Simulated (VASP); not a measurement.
# Mg3Be (Pm-3m) in VASP: a series of runs

Mg3Be is run at these levels: PBE; tasks: single point, relaxation of cell and atoms.

Everything below comes from runs of VASP 6.6.1. Logs are shortened: lines on timing, memory, paths and dates and some standing lists are left out, and cuts for length are marked.

## Step 1: The cell of the first run

Symmetry: Pm-3m, No. 221, cubic system. Conventional cell: a = 4.221 Å, b = 4.221 Å, c = 4.221 Å, α = 90.00°, β = 90.00°, γ = 90.00°. Mg (site symmetry 4/mmm) has 8 Mg at 2.98 Å and 4 Be at 2.98 Å within 3.9 Å. Within 3.9 Å of Be (site symmetry m-3m) lie 12 Mg at 2.98 Å.

## Step 2: Single point, PBE

INCAR

```
ALGO     = Fast           # electronic algorithm
EDIFF    = 1E-7           # SCF threshold, eV
ENCUT    = 520            # plane-wave cutoff, eV
GGA      = PE             # functional
ISIF     = 2              # what is computed and relaxed
ISMEAR   = 0              # smearing method
LASPH    = T              # aspherical terms in the spheres
LCHARG   = F              # write CHGCAR
LREAL    = F              # projectors in reciprocal space
LWAVE    = F              # write WAVECAR
NBANDS   = 12             # bands
NELM     = 60             # most SCF steps
PREC     = Accurate       # precision mode
SIGMA    = 0.1            # smearing width, eV
```

KPOINTS

```
k-points
0
Gamma
  4 4 4
```

POSCAR

```
Mg3Be
1.0
    4.2213558280      0.0000000000      0.0000000000
    0.0000000000      4.2213558280      0.0000000000
    0.0000000000      0.0000000000      4.2213558280
Mg Be
3 1
Direct
    0.0000000000      0.5000000000      0.5000000000
    0.5000000000      0.0000000000      0.5000000000
    0.5000000000      0.5000000000      0.0000000000
    0.0000000000      0.0000000000      0.0000000000
```

Potentials or basis: VASP PAW PBE potentials, release 64 (Mg, Be).

Run with:

```bash
$ cat potpaw_PBE.64/Mg/POTCAR potpaw_PBE.64/Be/POTCAR > POTCAR
$ mpirun -np 1 vasp_std > vasp.out
```

OUTCAR:

```text
EDIFF = 1E-7
   ENCUT = 520
   GGA = PE
   ISIF = 2
   ISMEAR = 0
   LASPH = T
   LREAL = F
   NELM = 60
   PREC = Accurate

 ion  position               nearest neighbor table
   1  0.000  0.500  0.500-   2 2.98   3 2.98   4 2.98   3 2.98   4 2.98   2 2.98   4 2.98   4 2.98
                             2 2.98   3 2.98   3 2.98   2 2.98
   2  0.500  0.000  0.500-   1 2.98   3 2.98   4 2.98   3 2.98   4 2.98   1 2.98   3 2.98   3 2.98
                             1 2.98   4 2.98   4 2.98   1 2.98
   3  0.500  0.500  0.000-   1 2.98   2 2.98   4 2.98   1 2.98   2 2.98   2 2.98   4 2.98   2 2.98
                             1 2.98   4 2.98   1 2.98   4 2.98
   4  0.000  0.000  0.000-   1 2.98   2 2.98   3 2.98   1 2.98   2 2.98   1 2.98   3 2.98   1 2.98
                             2 2.98   3 2.98   2 2.98   3 2.98

  LATTYP: Found a simple cubic cell.
 ALAT       =     4.2213558280

  Lattice vectors:

 A1 = (   4.2213558280,   0.0000000000,   0.0000000000)
 A2 = (   0.0000000000,   4.2213558280,   0.0000000000)
 A3 = (   0.0000000000,   0.0000000000,   4.2213558280)

Analysis of symmetry for initial positions (statically):
=====================================================================
 Subroutine PRICEL returns:
 Original cell was already a primitive cell.

 Routine SETGRP: Setting up the symmetry group for a
 simple cubic supercell.

 Subroutine GETGRP returns: Found 48 space group operations
 (whereof 48 operations were pure point group operations)
 out of a pool of 48 trial point group operations.

The static configuration has the point symmetry O_h .

Analysis of symmetry for dynamics (positions and initial velocities):
=====================================================================
 Subroutine PRICEL returns:
 Original cell was already a primitive cell.

 Routine SETGRP: Setting up the symmetry group for a
 simple cubic supercell.

 Subroutine GETGRP returns: Found 48 space group operations
 (whereof 48 operations were pure point group operations)
 out of a pool of 48 trial point group operations.

The dynamic configuration has the point symmetry O_h .

 Subroutine INISYM returns: Found 48 space group operations
 (whereof 48 operations are pure point group operations),
 and found     1 'primitive' translations

----------------------------------------------------------------------------------------

                                     Primitive cell

  volume of cell :      75.2239

  direct lattice vectors                    reciprocal lattice vectors
     4.221355828  0.000000000  0.000000000     0.236890715  0.000000000  0.000000000
     0.000000000  4.221355828  0.000000000     0.000000000  0.236890715  0.000000000
     0.000000000  0.000000000  4.221355828     0.000000000  0.000000000  0.236890715

  length of vectors
     4.221355828  4.221355828  4.221355828     0.236890715  0.236890715  0.236890715

  position of ions in fractional coordinates (direct lattice)
     0.000000000  0.500000000  0.500000000
     0.500000000  0.000000000  0.500000000
     0.500000000  0.500000000  0.000000000
     0.000000000  0.000000000  0.000000000

  ion indices of the primitive-cell ions
   primitive index   ion index
                 1           1
                 2           2
                 3           3
                 4           4

----------------------------------------------------------------------------------------

 KPOINTS: k-points

Automatic generation of k-mesh.
 Grid dimensions read from file:
 generate k-points for:    4    4    4

 Generating k-lattice:

  Cartesian coordinates                     Fractional coordinates (reciprocal lattice)
     0.059222679  0.000000000  0.000000000     0.250000000  0.000000000  0.000000000
     0.000000000  0.059222679  0.000000000     0.000000000  0.250000000  0.000000000
     0.000000000  0.000000000  0.059222679     0.000000000  0.000000000  0.250000000

  Length of vectors
     0.059222679  0.059222679  0.059222679

  Shift w.r.t. Gamma in fractional coordinates (k-lattice)
     0.000000000  0.000000000  0.000000000

 Subroutine IBZKPT returns following result:
 ===========================================

 Found     10 irreducible k-points:

 Following reciprocal coordinates:
            Coordinates               Weight
  0.000000  0.000000  0.000000      1.000000
  0.250000  0.000000  0.000000      6.000000
  0.500000  0.000000  0.000000      3.000000
  0.250000  0.250000  0.000000     12.000000
  0.500000  0.250000  0.000000     12.000000
  0.500000  0.500000  0.000000      3.000000
  0.250000  0.250000  0.250000      8.000000
  0.500000  0.250000  0.250000     12.000000
  0.500000  0.500000  0.250000      6.000000
  0.500000  0.500000  0.500000      1.000000
   k-points           NKPTS =     10   k-points in BZ     NKDIM =     10   number of bands    NBANDS=     12
   number of dos      NEDOS =    301   number of ions     NIONS =      4
   total plane-waves  NPLWV =  32768
   dimension x,y,z NGX =    32 NGY =   32 NGZ =   32
   dimension x,y,z NGXF=    64 NGYF=   64 NGZF=   64
   ions per type =               3   1
   NGX,Y,Z   is equivalent  to a cutoff of  12.60, 12.60, 12.60 a.u.
   NGXF,Y,Z  is equivalent  to a cutoff of  25.20, 25.20, 25.20 a.u.
 SYSTEM =  unknown system
   PREC   = accura    normal or accurate (medium, high low for compatibility)
   ISTART =      0    job   : 0-new  1-cont  2-samecut
   ICHARG =      2    charge: 1-file 2-atom 10-const
   ISPIN  =      1    spin polarized calculation?
   LNONCOLLINEAR =      F non collinear calculations
   LSORBIT =      F    spin-orbit coupling
   LASPH  =      T    aspherical Exc in radial PAW
   ENCUT  =  520.0 eV  38.22 Ry    6.18 a.u.   7.85  7.85  7.85*2*pi/ulx,y,z
   NELM   =     60;   NELMIN=  2; NELMDL= -5     # of ELM steps
   EDIFF  = 0.1E-06   stopping-criterion for ELM
   LREAL  =      F    real-space projection
   EDIFFG = 0.1E-05   stopping-criterion for IOM
   NSW    =      0    number of steps for IOM
   IBRION =     -1    ionic relax: 0-MD 1-quasi-New 2-CG
   NFREE  =      0    steps in history (QN), initial steepest desc. (CG)
   ISIF   =      2    stress and relaxation
   ISYM   =      2    0-nonsym 1-usesym 2-fastsym
   POTIM  = 0.5000    time-step for ionic-motion
   TEBEG  =    0.0;   TEEND  =   0.0 temperature during run
   PSTRESS=    0.0 pullay stress
   NELECT =       8.0000    total number of electrons
   NUPDOWN=      -1.0000    fix difference up-down
   EMIN   =  10.00;   EMAX   =-10.00  energy-range for DOS
   EFERMI =   0.00;   METHOD = LEGACY
   ISMEAR =     0;   SIGMA  =   0.10  broadening in eV -4-tet -1-fermi 0-gaus
   EFERMI_NEDOS =   21; number of points for ismear=-14 and -15
   IALGO  =     68    algorithm
   IMIX   =      4    mixing-type and parameters
     AMIX     =   0.40;   BMIX     =  1.00
     AMIX_MAG =   1.60;   BMIX_MAG =  1.00
  volume/ion in A,a.u.               =      18.81       126.91
  Fermi-wavevector in a.u.,A,eV,Ry     =   0.775627  1.465722  8.185225  0.601597
  Thomas-Fermi vector in A             =   1.877934
   LORBIT       =      0    0 simple, 1 ext, 2 COOP (PROOUT), +10 PAW based schemes
   GGA     = PE    functional components
   LHFCALC =     F    Hartree Fock is set to
   AEXX    =    0.0000 exact exchange contribution
   IVDW    =     0    specifies the selected vdW correction
   LEPSILON=     F    determine dielectric tensor
   LRPA    =     F    only Hartree local field effects (RPA)
 non-spin polarized calculation
 RMM-DIIS sequential band-by-band and
 Gauss-broadening in eV      SIGMA  =   0.10
  energy-cutoff  :      520.00
  volume of cell :       75.22
 maximum number of plane-waves:      2048
 NGX is ok and might be reduce to    32
   NGX = 15   NGY = 15   NGZ = 15

 number of electron       8.0000000 magnetization

 Free energy of the ion-electron system (eV)
  ---------------------------------------------------
  ext. energy  EPLUGINS =         0.00000000
  ---------------------------------------------------
  free energy    TOTEN  =        -7.19368042 eV

  energy without entropy =       -7.17536128  energy(sigma->0) =       -7.18452085

 E-fermi :   3.2440     XC(G=0):  -8.8637

 val. band max:        3.1777847344   @ k =   0.2500   0.0000   0.0000
 cond. band min:       3.2698891798   @ k =   0.5000   0.5000   0.2500
 fundamental gap:      0.0921044453
 Fermi energy:         3.2439593344

 k-point     1 :       0.0000    0.0000    0.0000
  band No.  band energies     occupation
      1      -4.3965      2.00000
      2       2.7331      2.00000
      3       2.7331      2.00000
      4       2.7331      2.00000
      5       3.4288      0.00896
      6       4.8517      0.00000
      7       4.8517      0.00000
      8       9.3637      0.00000
      9       9.3637      0.00000
     10       9.3637      0.00000
     11      10.4394      0.00000
     12      10.4394      0.00000

 k-point     2 :       0.2500    0.0000    0.0000
  band No.  band energies     occupation
      1      -3.8886      2.00000
      2       0.0507      2.00000
      3       3.1778      1.65065
      4       3.1778      1.65065
      5       4.1527      0.00000
      6       5.3025      0.00000
      7       7.0326      0.00000
      8       7.0326      0.00000
      9       7.8196      0.00000
     10       8.1941      0.00000
     11       9.8718      0.00000
     12      10.9044      0.00000
[... 91 lines left out ...]
 k-point     9 :       0.5000    0.5000    0.2500
  band No.  band energies     occupation
      1      -0.1324      2.00000
      2       0.1060      2.00000
      3       0.1060      2.00000
      4       0.1384      2.00000
      5       3.2699      0.71384
      6       4.2669      0.00000
      7       4.3196      0.00000
      8       4.3196      0.00000
      9      10.6404      0.00000
     10      11.5717      0.00000
     11      11.5717      0.00000
     12      12.1571      0.00000

 k-point    10 :       0.5000    0.5000    0.5000
  band No.  band energies     occupation
      1       1.1331      2.00000
      2       1.1331      2.00000
      3       1.1331      2.00000
      4       1.1483      2.00000
      5       1.2016      2.00000
      6       2.3284      2.00000
      7       2.3284      2.00000
      8       2.3284      2.00000
      9      13.0582      0.00000
     10      13.0582      0.00000
     11      13.0582      0.00000
     12      16.0115      0.00000

------------------------ aborting loop because EDIFF is reached ----------------------------------------

  FORCE on cell =-STRESS in cart. coord.  units (eV):
  Direction    XX          YY          ZZ          XY          YZ          ZX
  --------------------------------------------------------------------------------------
  -------------------------------------------------------------------------------------
  Total       -0.0138366     -0.0138366     -0.0138366     -0.0000000      0.0000000     -0.0000000
  in kB       -0.2947028     -0.2947028     -0.2947028     -0.0000000      0.0000000     -0.0000000
  external PRESSURE =      -0.2947028 kB  Pullay stress =       0.0000000 kB

 VOLUME and BASIS-vectors are now :
 -----------------------------------------------------------------------------
  energy-cutoff  :      520.00
  volume of cell :       75.22
      direct lattice vectors                 reciprocal lattice vectors
     4.221355828  0.000000000  0.000000000     0.236890715  0.000000000  0.000000000
     0.000000000  4.221355828  0.000000000     0.000000000  0.236890715  0.000000000
     0.000000000  0.000000000  4.221355828     0.000000000  0.000000000  0.236890715

 POSITION                                       TOTAL-FORCE (eV/Angst)
 -----------------------------------------------------------------------------------
      0.00000      2.11068      2.11068         0.000000      0.000000      0.000000
      2.11068      0.00000      2.11068         0.000000      0.000000      0.000000
      2.11068      2.11068      0.00000         0.000000      0.000000      0.000000
      0.00000      0.00000      0.00000         0.000000      0.000000      0.000000
 -----------------------------------------------------------------------------------
    total drift:                               -0.000000      0.000000      0.000000

  FREE ENERGIE OF THE ION-ELECTRON SYSTEM (eV)
  ---------------------------------------------------
  free  energy   TOTEN  =        -7.1936804185 eV

  energy  without entropy=       -7.1753612780  energy(sigma->0) =       -7.18452085
```

It took 22 s on 1 thread of Intel Xeon 8259CL, shared host; peak memory 0.17 GiB.

What came out:

- Free energy: -7.1937 eV
- Pressure: 0.0 GPa
- Band gap on the k mesh: zero (bands 4 and 5 overlap by 2.93 eV)

Caveat: the k points lie up to 0.37 Å⁻¹ apart, too coarse for converged energies and pressures of a metal.

## Step 3: Relaxation of cell and atoms, PBE

This run uses another cell than the first one, of 15.53 Å³/atom.

INCAR

```
  PREC = Accurate
  ENCUT = 600
  EDIFF = 1E-6
  ISMEAR = 0
  SIGMA = 0.1
  LREAL = False
  LASPH = True
  NELM = 60
  ALGO = Fast
  ISIF = 3
  LWAVE = False
  LCHARG = False
  GGA = PE
  IBRION = 2
  NSW = 90
  EDIFFG = -0.04
```

KPOINTS

```
regular mesh
0
Gamma
  4 4 4
```

POSCAR

```
Mg3Be
1.0
    3.9600514883      0.0000000000      0.0000000000
    0.0000000000      3.9600514883      0.0000000000
    0.0000000000      0.0000000000      3.9600514883
Mg Be
3 1
Direct
    0.0000000000      0.5000000000      0.5000000000
    0.5000000000      0.0000000000      0.5000000000
    0.5000000000      0.5000000000      0.0000000000
    0.0000000000      0.0000000000      0.0000000000
```

Potentials or basis: VASP PAW PBE potentials, release 64 (Mg, Be).

Run with:

```bash
$ cat potpaw_PBE.64/Mg/POTCAR potpaw_PBE.64/Be/POTCAR > POTCAR
$ mpirun -np 1 vasp_std > vasp.out
```

Run time: 28 s. Hardware: 1 thread of Intel Xeon 8259CL, shared host; peak memory 0.18 GiB.

It converged, with:

* Free energy: -7.1936 eV
* Relaxed volume: 18.84 Å³/atom
* Relaxed cell: a = 4.224 Å, b = 4.224 Å, c = 4.224 Å, α = 90.00°, β = 90.00°, γ = 90.00°
* Space group after relaxing (to 0.1 Å): Pm-3m (No. 221)
* Energy gained by relaxing: 109.3 meV/atom
* Ionic steps: 3
* Pressure after relaxing: -0.1 GPa

Step by step:
| step | energy change (eV) | largest force (eV/Å) | pressure (GPa) | volume (Å³) |
| --- | --- | --- | --- | --- |
| 1 | 0.0000 | 0.0000 | 12.63 | 62.10 |
| 2 | -0.4334 | 0.0000 | 0.87 | 73.76 |
| 3 | -0.4371 | 0.0000 | -0.10 | 75.35 |

Final structure:
```
CELL_PARAMETERS angstrom
4.22372 0.00000 0.00000
0.00000 4.22372 0.00000
0.00000 0.00000 4.22372
ATOMIC_POSITIONS crystal
Mg 0.00000 0.50000 0.50000
Mg 0.50000 0.00000 0.50000
Mg 0.50000 0.50000 0.00000
Be 0.00000 0.00000 0.00000
```

Levels at points of the mesh, in eV from the Fermi level:
| k point | band 1 | band 2 | band 3 | band 4 | band 5 | band 6 | band 7 | band 8 |
| --- | --- | --- | --- | --- | --- | --- | --- | --- |
| (0.00, 0.00, 0.00) | -7.63 | -0.51 | -0.51 | -0.51 | 0.18 | 1.61 | 1.61 | 6.11 |
| (0.50, 0.00, 0.00) | -5.64 | -5.60 | 0.89 | 0.89 | 1.52 | 1.94 | 1.94 | 2.82 |
| (0.50, 0.50, 0.00) | -3.81 | -3.62 | -3.62 | -3.58 | 1.99 | 3.52 | 4.08 | 4.08 |
| (0.50, 0.50, 0.50) | -2.11 | -2.11 | -2.11 | -2.09 | -2.04 | -0.92 | -0.92 | -0.92 |

Caveat: the k points lie up to 0.37 Å⁻¹ apart in the final cell; the volume moved by over 15 % at a fixed basis, so the end points are rough; the highest band isn't always empty, so the run may have too few bands.

The «fundamental gap» in VASP's log is the distance between the sampled levels on either side of the Fermi energy, which even a metal has on a finite mesh.

Refining the calculation:

There is a warning in the output of one of the VASP runs behind these results (Mg3Be, PBE, 4×4×4 mesh):

```
Your highest band is occupied at some k-points! Unless you are
performing a calculation for an insulator or semiconductor, without
unoccupied bands, you have included TOO FEW BANDS!! Please increase
the parameter NBANDS in file INCAR to ensure that the highest band
is unoccupied at all k-points. It is always recommended to include
a few unoccupied bands to accelerate the convergence of
molecular-dynamics runs (even for insulators or semiconductors),
since the presence of unoccupied bands improves wavefunction
prediction and helps to suppress 'band-crossings'.
```

With 8 bands the highest one wasn't always empty. A run without an empty band can't tell whether further states should be occupied, and if they should, its results are off.

The run was repeated with this line in the INCAR, all else as before:

```
NBANDS = 14
```

The warning no longer appears.

|  | first run | second run |
| --- | --- | --- |
| energy per atom, σ → 0 (eV) | -1.7961 | -1.7961 |
| relaxed volume per atom (Å³) | 18.84 | 18.84 |
| relaxed length of the first cell vector (Å) | 4.224 | 4.224 |

Here the values hardly move, which could only be known by checking.

Both runs used VASP 6.6.1, the later one in a build with local bug fixes. The second took 18 s on one core of an Intel Xeon 6975P-C, on a shared host.
